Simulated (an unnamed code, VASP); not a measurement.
# Tb: VASP beside the unnamed code

Aim: how closely do two programs agree when they are given the same cell, functional and k mesh? The two relaxations start from unlike cells of this crystal (the structure described is the unnamed code's start), so only their ends are compared.

Method: plane waves, with VASP 6.6.1 beside it; PBE, in the unnamed code.

### 1. Set-up

It takes space group P6_3/mmc (No. 194, hexagonal). The conventional cell has a = 3.601 Å, b = 3.601 Å, c = 5.694 Å, α = 90.00°, β = 90.00°, γ = 120.00°. Nearest to Tb lie 12 Tb at 3.53 to 3.60 Å.

### 2. VASP: relaxation of cell and atoms, PBE

The relaxed volume is the usual yardstick between codes: in a stiff, nearly cubic crystal its relative difference is about their pressure difference at one cell divided by the bulk modulus.

Lines of VASP's logs that name or quote its potential files are left out.

File INCAR:

```
SYSTEM = Tb
PREC = Accurate
ENCUT = 600
EDIFF = 1E-07
NELM = 200
ISMEAR = 0
SIGMA = 0.1
LREAL = .FALSE.
ALGO = Normal
GGA = PE
NBANDS = 25
LASPH = .TRUE.
LORBIT = 11
LWAVE = .FALSE.
LCHARG = .FALSE.
ISIF = 3
IBRION = 2
NSW = 80
EDIFFG = -0.005
GGA_COMPAT = .FALSE.
NELMIN = 4
LMAXMIX = 6
KPAR = 2
```

File POSCAR:

```
Tb
1.0
    3.4861736526      0.0000000000      0.0000000000
   -1.7430868263      3.0191145120      0.0000000000
    0.0000000000      0.0000000000      5.6024668978
Tb
2
Direct
    0.3333333334      0.6666666668      0.2500000000
    0.6666666668      0.3333333334      0.7500000000
```

File KPOINTS:

```
Automatic mesh
0
Gamma
9 9 6
0 0 0
```

The projector-augmented-wave data sets are Tb (PBE family, release 64).

Started as:

```bash
mpirun -np 2 vasp_std
```

Some long numbers in the logs are rounded to 6 decimals here.

The log of the run:

```text
[banner, memory and clock lines left out]
running    2 mpi-ranks, on    1 nodes
 distrk:  each k-point on    1 cores,    2 groups
 distr:  one band on    1 cores,    1 groups

 POSCAR found type information on POSCAR Tb
 POSCAR found :  1 types and       2 ions
 LDA part: xc-table for (Slater+PW92), standard interpolation
 POSCAR, INCAR and KPOINTS ok, starting setup
 FFT: planning ... GRIDC
 FFT: planning ... GRID_SOFT
 FFT: planning ... GRID
 WAVECAR not read
 entering main loop
       N       E                     dE             d eps       ncg     rms          rms(c)
DAV:   1     0.272070520657E+03    0.27207E+03   -0.14575E+04  3160   0.799E+03
DAV:   2     0.463930699582E+02   -0.22568E+03   -0.21435E+03  3349   0.428E+02
DAV:   3    -0.220532181675E+00   -0.46614E+02   -0.45325E+02  3967   0.211E+02
DAV:   4    -0.735742432123E+01   -0.71369E+01   -0.68378E+01  4643   0.721E+01
DAV:   5    -0.851124227662E+01   -0.11538E+01   -0.10975E+01  4524   0.254E+01    0.381E+01
DAV:   6    -0.215591573182E+02   -0.13048E+02   -0.65634E+01  3554   0.189E+02    0.140E+02
DAV:   7    -0.179914288029E+02    0.35677E+01   -0.45457E+00  4336   0.204E+01    0.647E+01
DAV:   8    -0.124265378554E+02    0.55649E+01   -0.14218E+02  3641   0.110E+02    0.641E+01
DAV:   9    -0.143927831310E+02   -0.19662E+01   -0.14614E+01  4782   0.304E+01    0.755E+01
DAV:  10    -0.158923874351E+02   -0.14996E+01   -0.48126E+00  4384   0.320E+01    0.725E+01
DAV:  11    -0.133023103922E+02    0.25901E+01   -0.51845E+00  4681   0.331E+01    0.608E+01
DAV:  12    -0.844448445454E+01    0.48578E+01   -0.16340E+01  3858   0.721E+01    0.247E+01
DAV:  13    -0.832776036518E+01    0.11672E+00   -0.45687E+00  4786   0.264E+01    0.123E+01
DAV:  14    -0.840438096153E+01   -0.76621E-01   -0.12798E+00  4336   0.781E+00    0.179E+01
[...]
DAV:  44    -0.841801660165E+01    0.57146E-05   -0.88068E-06  4357   0.546E-02    0.119E-01
DAV:  45    -0.841802088532E+01   -0.42837E-05   -0.25415E-06  3410   0.247E-02    0.104E-01
DAV:  46    -0.841802230981E+01   -0.14245E-05   -0.96756E-07  1434   0.213E-02    0.925E-02
DAV:  47    -0.841802618860E+01   -0.38788E-05   -0.39958E-06  4545   0.351E-02    0.282E-02
DAV:  48    -0.841802522014E+01    0.96846E-06   -0.22806E-07  1570   0.830E-03    0.181E-02
DAV:  49    -0.841802585922E+01   -0.63909E-06   -0.81764E-07  2707   0.119E-02    0.843E-03
DAV:  50    -0.841802574808E+01    0.11115E-06   -0.68271E-08  1378   0.464E-03    0.819E-03
DAV:  51    -0.841802567566E+01    0.72419E-07   -0.81156E-08  1361   0.524E-03
   1 F= -.84180257E+01 E0= -.82374391E+01  d E =-.841803E+01
[...]
2 F= -.84180513E+01 E0= -.82377704E+01  d E =-.255880E-04
[...]
3 F= -.84180359E+01 E0= -.82375732E+01  d E =-.101858E-04
[...]
4 F= -.84180404E+01 E0= -.82376300E+01  d E =-.147312E-04
 curvature:  -0.11 expect dE=-0.935E-06 dE for cont linesearch -0.926E-06
 ZBRENT: interpolating
 opt :   0.7686  next Energy=    -8.418042 (dE=-0.167E-04)
 bond charge predicted
       N       E                     dE             d eps       ncg     rms          rms(c)
DAV:   1    -0.841846544425E+01   -0.42503E-03   -0.16514E-03  4530   0.131E+00    0.427E-01
DAV:   2    -0.843305092997E+01   -0.14585E-01   -0.65775E-02  4205   0.540E+00    0.240E+00
DAV:   3    -0.841788530905E+01    0.15166E-01   -0.52303E-02  4076   0.487E+00    0.268E-01
DAV:   4    -0.841803523459E+01   -0.14993E-03   -0.34349E-03  4479   0.575E-01    0.957E-02
DAV:   5    -0.841805464341E+01   -0.19409E-04   -0.43119E-04  4386   0.139E-01    0.557E-02
DAV:   6    -0.841804824776E+01    0.63957E-05   -0.61945E-05  4447   0.112E-01    0.340E-02
DAV:   7    -0.841804675731E+01    0.14905E-05   -0.14041E-05  4456   0.606E-02    0.185E-02
DAV:   8    -0.841804660951E+01    0.14779E-06   -0.40135E-06  4195   0.283E-02    0.177E-02
DAV:   9    -0.841804570538E+01    0.90413E-06   -0.27554E-06  4041   0.310E-02    0.836E-03
DAV:  10    -0.841804518984E+01    0.51554E-06   -0.12069E-06  3192   0.181E-02    0.616E-03
DAV:  11    -0.841804499106E+01    0.19878E-06   -0.31373E-07  1819   0.650E-03    0.556E-03
DAV:  12    -0.841804496638E+01    0.24684E-07   -0.72299E-08  1292   0.597E-03
   5 F= -.84180450E+01 E0= -.82376988E+01  d E =-.192907E-04
 curvature:  -0.24 expect dE=-0.803E-06 dE for cont linesearch -0.803E-06
 trial: gam=-0.22287 g(F)=  0.815E-45 g(S)=  0.331E-05 ort = 0.987E-05 (trialstep = 0.954E+00)
 search vector abs. value=  0.373E-06
 reached required accuracy - stopping structural energy minimisation
```

From OUTCAR (step 2):

```text
ion  position               nearest neighbor table
   1  0.333  0.667  0.250-   2 3.45   2 3.45   2 3.45   2 3.45   2 3.45   2 3.45
   2  0.667  0.333  0.750-   1 3.45   1 3.45   1 3.45   1 3.45   1 3.45   1 3.45

  LATTYP: Found a hexagonal cell.
 ALAT       =     3.4861736526
 C/A-ratio  =     1.6070533072

 Subroutine GETGRP returns: Found 24 space group operations
 (whereof 12 operations were pure point group operations)

The static configuration has the point symmetry D_3d.
 The point group associated with its full space group is D_6h.

 Found     48 irreducible k-points:

   k-points           NKPTS =     48   k-points in BZ     NKDIM =     48   number of bands    NBANDS=     25

   dimension x,y,z NGX =    28 NGY =   28 NGZ =   48
   dimension x,y,z NGXF=    56 NGYF=   56 NGZF=   96

   ENCUT  =  600.0 eV  44.10 Ry    6.64 a.u.   6.96  6.96 11.19*2*pi/ulx,y,z

   NELECT =      38.0000    total number of electrons

 k-points in reciprocal lattice and weights: Automatic mesh
   0.00000000  0.00000000  0.00000000       0.002
   0.11111111 -0.00000000  0.00000000       0.012
   0.22222222 -0.00000000  0.00000000       0.012
   0.33333333  0.00000000  0.00000000       0.012
   0.44444444 -0.00000000  0.00000000       0.012
   0.11111111  0.11111111  0.00000000       0.012
   0.22222222  0.11111111  0.00000000       0.025
   0.33333333  0.11111111  0.00000000       0.025
   0.44444444  0.11111111  0.00000000       0.012
[...]
0.33333333  0.22222222  0.50000000       0.025
   0.33333333  0.33333333  0.50000000       0.004

 average (electrostatic) potential at core
       1 -40.0844       2 -40.0844

 E-fermi :   2.9481

 k-point     1 :       0.0000    0.0000    0.0000
  band No.  band energies     occupation
    ...
     18       2.9096      1.41361
     19       2.9096      1.41361
     20       2.9366      1.12923
     21       2.9889      0.56389
     22       2.9889      0.56386
     23       3.0341      0.22387
     24       3.0431      0.17895
     25       5.2882      0.00000

 k-point     2 :       0.1111   -0.0000    0.0000
  band No.  band energies     occupation
    ...
     18       2.9172      1.33798
     19       2.9201      1.30749
     20       2.9608      0.85730
     21       2.9614      0.85029
     22       2.9686      0.77157
     23       3.0057      0.41498
     24       3.0328      0.23071
     25       4.8706      0.00000

 k-point     3 :       0.2222   -0.0000    0.0000
  band No.  band energies     occupation
    ...
     17       2.9063      1.44557
     18       2.9194      1.31480
     19       2.9380      1.11341
     20       2.9406      1.08463
     21       2.9411      1.07848
     22       3.0017      0.44829
     23       3.0356      0.21568
     24       3.0448      0.17130
     25       3.9976      0.00000

  Total       -0.0082546     -0.0082546     -0.0009752      0.0000000      0.0000000      0.0000000
  in kB       -0.2244989     -0.2244988     -0.0265230      0.0000000      0.0000000      0.0000000
  external PRESSURE =      -0.1585069 kB  Pullay stress =       0.0000000 kB

  energy-cutoff  :      600.00
  volume of cell :       58.91
      direct lattice vectors                 reciprocal lattice vectors
     3.484581138  0.000000000  0.000000000     0.286978538  0.165687160 -0.000000000
    -1.742290569  3.017735354  0.000000000    -0.000000000  0.331374320 -0.000000000
     0.000000000  0.000000000  5.602217137     0.000000000 -0.000000000  0.178500757

 POSITION                                       TOTAL-FORCE (eV/Angst)
 -----------------------------------------------------------------------------------
      0.00000      2.01182      1.40055         0.000000     -0.000000     -0.000000
      1.74229      1.00591      4.20166        -0.000000      0.000000      0.000000
 -----------------------------------------------------------------------------------
    total drift:                               -0.000000     -0.000001      0.000000

  FREE ENERGIE OF THE ION-ELECTRON SYSTEM (eV)
  ---------------------------------------------------
  free  energy   TOTEN  =        -8.4180449664 eV

  energy  without entropy=       -8.0573525800  energy(sigma->0) =       -8.23769877

 reached required accuracy - stopping structural energy minimisation

 total charge
# of ion       s       p       d       f       tot
--------------------------------------------------
    1        2.085   5.570   0.414   8.424  16.492
    2        2.085   5.570   0.414   8.424  16.492
--------------------------------------------------
tot          4.169  11.140   0.827  16.847  32.984

[... 3 further parts left out ...]
```

CONTCAR:

```
Tb
   1.00000000000000
     3.4845811375463445    0.0000000000000000    0.0000000000000000
    -1.7422905687731722    3.0177353541012328    0.0000000000000000
     0.0000000000000000    0.0000000000000000    5.6022171368577549
  Tb
     2
Direct
     0.3333333333999988    0.6666666667999976    0.2500000000000000
     0.6666666667999976    0.3333333333999988    0.7500000000000000
```

This run has no spin polarisation, so a moment on Tb, if there is one, isn't seen. Without U or exact exchange, f electrons of an open shell come out too delocalised. The run keeps the 24 symmetry operations of its start, so it cannot find a distortion of lower symmetry.

### 3. The unnamed code: relaxation of cell and atoms, PBE

The unnamed code runs on its NC files.

Its own start cell and the same functional, mesh and smearing now go to the unnamed code, which takes its cutoff from its data sets.

File input.yaml:

```yaml
crystal:
  lattice:
    - [3.601, 0.0, 0.0]
    - [-1.8005, 3.118557479, 0.0]
    - [0.0, 0.0, 5.6936]
  atoms:
    - { symbol: Tb, position: [0.3333333333, 0.6666666667, 0.25] }
    - { symbol: Tb, position: [0.6666666667, 0.3333333333, 0.75] }
kpoints:
  mp_grid: { grid: [9, 9, 6] }
hamiltonian:
  xc: pbe
  pseudopotentials:
    kind: nc
    paw: { Tb: "pseudopotentials/pbe/nc/lanthanide_3plus/Tb.nc.paw" }
scf:
  occupations: { method: gaussian, width: 0.1 }
output:
  forces: true
  stress: true
  eigenvalues: true
relax:
  adjacent_minimum: "off"
  f_tol: 0.005
  max_steps: 80
  cell: { stress_tol: 0.05 }
```

Started as:

```bash
dft run input.yaml --threads 4 --pin off --max-ram 10240MiB --backend cpu --events-out ev --progress --plain --runs-dir out
```

The log of the run:

```text
Engine: dft, aarch64-unknown-linux-gnu
Pseudopotentials: kind: nc
Pseudopotential: Tb, nc, valence charge 11, recommended cutoff 680.284656 eV (normal), <dir>
Functional definition: PBE
  parameter kappa = 0.804
  parameter beta = 0.066725
  exchange = pbe_x(kappa = kappa, mu = beta*pi^2/3)
  correlation = pbe_c(beta = beta)
Crystal: 2 atoms, lattice volume = 63.939 Å³
Basis set: ecut = 680.284656 eV, 2599 PW (Γ), exchange–correlation on 64×64×100 points (8 copies of the dense FFT grid, shifted against one another)
Bands: 15, of which v1, the nominal top of the filled ones, is band 11 counted from 1 (10 counted from 0)
Symmetry: 24 space group operations
Space group: P63/mmc (ITA 194), of the structure as read, at distance tolerance 4.0e-5 Å
k-points: 48 of 486
Non-local potential: Tb, projectors of the file, l = 0: 2, l = 1: 2, l = 2: 2, l = 3: 1
Initial density: superposition of atomic densities (chi_scale 0.1, normalization cell)
Initial wavefunctions: pseudopotential atomic-orbital guess
Functional: x = pbe(κ = 0.804, μ = 0.219515), c = pbe(β = 0.066725)
SCF iter   1: F=—  HF=-2320.908924 eV  |F-HF|=—  |Δ(HF+E_count)|=         —  Δρ=1.12e-2  dr2=1.17e-1  ethr=3.10e-3  ⟨swp⟩=5.2  Hψ=3350  notcnv=0
preconditioner: auto → Kerker (q_TF=auto, 2.284 Å⁻¹)  [metal: Δε(μ)=0.009 eV  Ē_g=2.743 eV  σ=0.100 eV  W_gap=0.05  n_scr=10 (ndim 8)  ℏωp=11.4 eV  f_vac=0.000  D(μ)=4.36/eV (n_scr^D=42)]
SCF iter   2: F=—  HF=-2320.892715 eV  |F-HF|=—  |Δ(HF+E_count)|=   1.62e-2  Δρ=7.31e-3  dr2=5.00e-2  ethr=5.30e-4  ⟨swp⟩=1.5  Hψ=1130  notcnv=0  defer=2
SCF iter   3: F=—  HF=-2320.883467 eV  |F-HF|=—  |Δ(HF+E_count)|=   9.25e-3  Δρ=1.06e-3  dr2=5.34e-4  ethr=2.27e-4  ⟨swp⟩=2.6  Hψ=1311  notcnv=0  defer=2
SCF iter   4: F=—  HF=-2320.883397 eV  |F-HF|=—  |Δ(HF+E_count)|=   7.01e-5  Δρ=8.28e-5  dr2=3.83e-6  ethr=2.43e-6  ⟨swp⟩=2.2  Hψ=1096  notcnv=0  defer=2
SCF iter   5: F=—  HF=-2320.883398 eV  |F-HF|=—  |Δ(HF+E_count)|=   8.95e-7  Δρ=2.65e-5  dr2=4.27e-7  ethr=1.74e-8  ⟨swp⟩=2.5  Hψ=1191  notcnv=0  defer=2
SCF iter   6: F=-2320.883398 eV  HF=-2320.883398 eV  |F-HF|=1.85e-9  |Δ(HF+E_count)|=   1.33e-7  Δρ=3.18e-6  dr2=5.29e-9  ethr=4.55e-10  ⟨swp⟩=6.7  Hψ=3596  notcnv=0
SCF 1 converged in 6 iterations: F = -2320.883398 eV  dr2 = 5.29e-9
relax step   1: F+E_penalty+E_count = -2320.88339782 eV  Δ(F+E_penalty+E_count) = +0.000e0 eV  max|allowed force component| = 8.674e-18 eV/Å  Δτ_max = 0.0000 Å  P = +0.222 GPa  Ω = 63.939 Å³  (6 SCF iters, dr2 threshold 1.00e-7 eV, accepted)
[...]
relax step   2: F+E_penalty+E_count = -2320.88430002 eV  Δ(F+E_penalty+E_count) = -9.022e-4 eV  max|allowed force component| = 3.527e-17 eV/Å  Δτ_max = 0.0000 Å  P = +0.030 GPa  Ω = 64.294 Å³  energy of the carried Pulay correction = -3.151e-5 eV  (3 SCF iters, dr2 threshold 2.00e-7 eV, accepted)
[...]
relax step   3: F+E_penalty+E_count = -2320.88464936 eV  Δ(F+E_penalty+E_count) = -3.493e-4 eV  max|allowed force component| = 1.966e-17 eV/Å  Δτ_max = 0.0000 Å  P = +0.029 GPa  Ω = 64.367 Å³  energy of the carried Pulay correction = -3.884e-5 eV  (4 SCF iters, dr2 threshold 7.81e-8 eV, accepted)
[...]
relax step   4: F+E_penalty+E_count = -2320.88465592 eV  Δ(F+E_penalty+E_count) = -6.560e-6 eV  max|allowed force component| = 2.197e-17 eV/Å  Δτ_max = 0.0000 Å  P = -0.008 GPa  Ω = 64.418 Å³  energy of the carried Pulay correction = -4.314e-5 eV  (3 SCF iters, dr2 threshold 9.46e-9 eV, accepted)
[...]
relax step   5: F+E_penalty+E_count = -2320.88471835 eV  Δ(F+E_penalty+E_count) = -6.242e-5 eV  max|allowed force component| = 2.082e-17 eV/Å  Δτ_max = 0.0000 Å  P = -0.004 GPa  Ω = 64.418 Å³  stress off target by 1.07e-2 GPa  SCF on the basis re-selected at this cell (its energy is not comparable with the rows above)  (4 SCF iters)
basis re-selected at this cell: Δ(F+E_penalty+E_count) = -6.242e-5 eV, ΔP = +0.004 GPa vs the last step (what re-selecting the basis moved, of the pressure what is left beyond the Pulay correction that the steps carried, after the strain that the cell walked since its last selection, with what the two solves' SCF thresholds leave and, on support functions, any second-order correction that the steps lacked; it is no m [...]
SCF converged after 4 iterations
Free energy (F): -2320.884718 eV
Harris-Foulkes:  -2320.884718 eV  (|F-HF|=4.09e-12)
Internal energy: -2320.863088 eV  (E = F + TS)
E sigma→0 (E₀):  -2320.873903 eV
Entropy (-TS):   -0.021630 eV (-10.815 meV/atom)
Fermi energy:    10.317452 eV
--- Per-component energies (eV) ---
  E_band       = -235.710820
  E_kinetic    = 560.666269
  E_local      = -1089.512271  (includes V_loc(G=0)·N_el)
  E_nonlocal   = 63.203668
  E_hartree    = 311.745291
  E_xc         = -585.848791
  E_vxc        = -393.559000  (∫ρ·V_xc dr)
  E_ewald      = -1581.117255
  E_smearing   = -0.021630  (= −TS)
  E_closure    = 0.000000  (closes the sum)
  Σ components = -2320.884718   (vs F -2320.884718, Δ=0.00e0)
--- Forces (eV/Å), atoms counted from 1 ---
  atom   1  Tb    -0.00000000     0.00000000     0.00000000
  atom   2  Tb     0.00000000    -0.00000000    -0.00000000
  max |Σ_I F_I| component: 6.94e-18 eV/Å
--- Stress (GPa, compression-positive) ---
       -0.000880       0.000000      -0.000000
       -0.000000      -0.000880      -0.000000
       -0.000000      -0.000000      -0.010685
  P = ⅓ Tr σ = -0.0041 GPa (-0.041 kbar)
--- Band table (eV; the first three rows and the last of 48) ---
  k-point 0: bands = [... 7 lower, -11.9287, 5.3709, 8.1703, 11.7046, 12.0150, 12.0150, 12.4264, 12.7261]
  k-point 1: bands = [... 7 lower, -11.9851, 5.5767, 8.0845, 11.4320, 11.9022, 11.9022, 12.2305, 12.5459]
  k-point 2: bands = [... 7 lower, -12.0110, 6.1507, 7.6949, 11.1174, 11.7533, 11.8124, 11.8124, 12.1932]
  k-point 47: bands = [... 7 lower, -12.0615, 9.7154, 9.7154, 9.9044, 9.9044, 10.8827, 10.8827, 13.1898]
--- Relaxed structure (4 steps of the walk, 4 accepted, 1 SCFs on fresh bases) ---
  F+E_penalty+E_count = -2320.88471835 eV   max|allowed force component| = 2.082e-17 eV/Å   (the final SCF, on the basis selected at the relaxed cell)
  cell:  # Å, volume = 64.4184 Å³
    - [3.627534, 0, 0]
    - [-1.813767, 3.141537, 0]
    - [0, 0, 5.652704]
  atoms:
    - { symbol: Tb, position: [0.333333, 0.666667, 0.25] }
    - { symbol: Tb, position: [0.666667, 0.333333, 0.75] }
```

It took 6.8 s on 4 threads of Arm Neoverse V1, shared host; peak memory 0.38 GiB.

The column dr2 measures how far the density is from self-consistency, as an energy; F and HF (Harris–Foulkes) agree once it is small.

### 4. Differences

Known differences besides the potentials themselves: the data sets hold 22 valence electrons in the unnamed code (on its NC files) and 38 in VASP; the cutoff is 680.285 eV in the unnamed code and 600 eV in VASP; the unnamed code adds a Pulay correction to the stress that steers its cell, VASP none. Total energies have different zeros and are not compared.

Compared:

| quantity | unnamed code | VASP | difference |
| --- | --- | --- | --- |
| volume (Å³) | 64.42 | 58.91 | +9.35 % |
| edge a after relaxation, in the typed setting (Å) | 3.627 | 3.485 | +4.10 % |
| edge c after relaxation, in the typed setting (Å) | 5.653 | 5.602 | +0.90 % |

### 5. Outcome

| Property | Result |
| --- | --- |
| difference in volume (relaxation of cell and atoms, PBE) | 9.3 % |

The difference in volume is 9.3 % (relaxation of cell and atoms, PBE), beyond the 1.2 % picked in this series as the mark of a large difference, as far as the stopping tolerances let one tell. The data sets hold unlike numbers of valence electrons (22 in the unnamed code and 38 in VASP), so part of the differences may come from the potentials. The two walks of the relaxation of cell and atoms, PBE pair probably ended in different structures or states, so their differences don't measure the programs' agreement. What causes the difference of the relaxation of cell and atoms, PBE pair stays open here. How closely two codes agree says nothing of how well the functional describes the real material.

### Rerun: unlike treatment of the 4f shell

The data set Tb of VASP's cell relaxation in step 2 treats the 4f electrons as valence electrons, while the unnamed code's file freezes them in the core, as in the trivalent ion. Those are two models of the element, so the comparison doesn't test the programs.

The rerun takes the data set Tb_3, which freezes the 4f shell too.

Started by `mpirun -np 2 vasp_std`, it ends with:

```text
DAV:   5    -0.912293232584E+01   -0.65811E-06   -0.12714E-07  2164   0.165E-03    0.860E-04
DAV:   6    -0.912293243587E+01   -0.11003E-06   -0.73264E-09  1212   0.564E-04    0.399E-04
DAV:   7    -0.912293239449E+01    0.41377E-07   -0.20658E-09  1209   0.253E-04
   9 F= -.91229324E+01 E0= -.91121705E+01  d E =-.234662E-05
 trial-energy change:   -0.000002  1 .order   -0.000002   -0.000008    0.000004
 step:   0.9325(harm=  0.9325)  dis= 0.00000  next Energy=    -9.122933 (dE=-0.297E-05)
 reached required accuracy - stopping structural energy minimisation
```

The runs side by side:

| run | data sets | volume (Å³/atom) | lattice constant a (Å) | lattice constant c (Å) |
| --- | --- | --- | --- | --- |
| first run | Tb | 29.455 | 3.485 | 5.602 |
| the same again | Tb | 29.462 | 3.485 | 5.602 |
| rerun | Tb_3 | 32.494 | 3.640 | 5.662 |

The first run was on 2 MPI ranks of Intel Xeon Platinum 8375C at 2.90GHz (Ice Lake), shared host. The new runs used another build of VASP 6.6.1, on 2 MPI ranks of AMD EPYC (Zen 3) in a virtual machine, shared host.

The volume goes from 29.455 to 32.494 Å³/atom (+10.3 %), the lattice constant a goes from 3.485 to 3.640 Å (+4.5 %) and the lattice constant c goes from 5.602 to 5.662 Å (+1.1 %). The rerun's values are the ones to compare with the unnamed code's.

Beside the unnamed code, whose run is unchanged (differences are the unnamed code less VASP):

| quantity | unnamed code | VASP, first | VASP, rerun | difference, first | difference, rerun |
| --- | --- | --- | --- | --- | --- |
| volume (Å³/atom) | 32.209 | 29.455 | 32.494 | +2.754 | -0.285 |

The rerun lies closer to the unnamed code, so VASP's set-up was at least part of the first difference there.

[Lines on the potential files, build, host, timing and source positions are cut from VASP's logs without a mark.]

[Logs are printed without paths, hosts, clocks, repeated set-up lines and the standing remarks that a program may print on its own settings, such as how far it seeks lower states.]

[Hosts, paths, dates, database ids (printed as entryN), source tags and the programs' standing remarks are cut or masked in the printed files.]

[VASP runs that did not converge can be left out without a line of their own.]
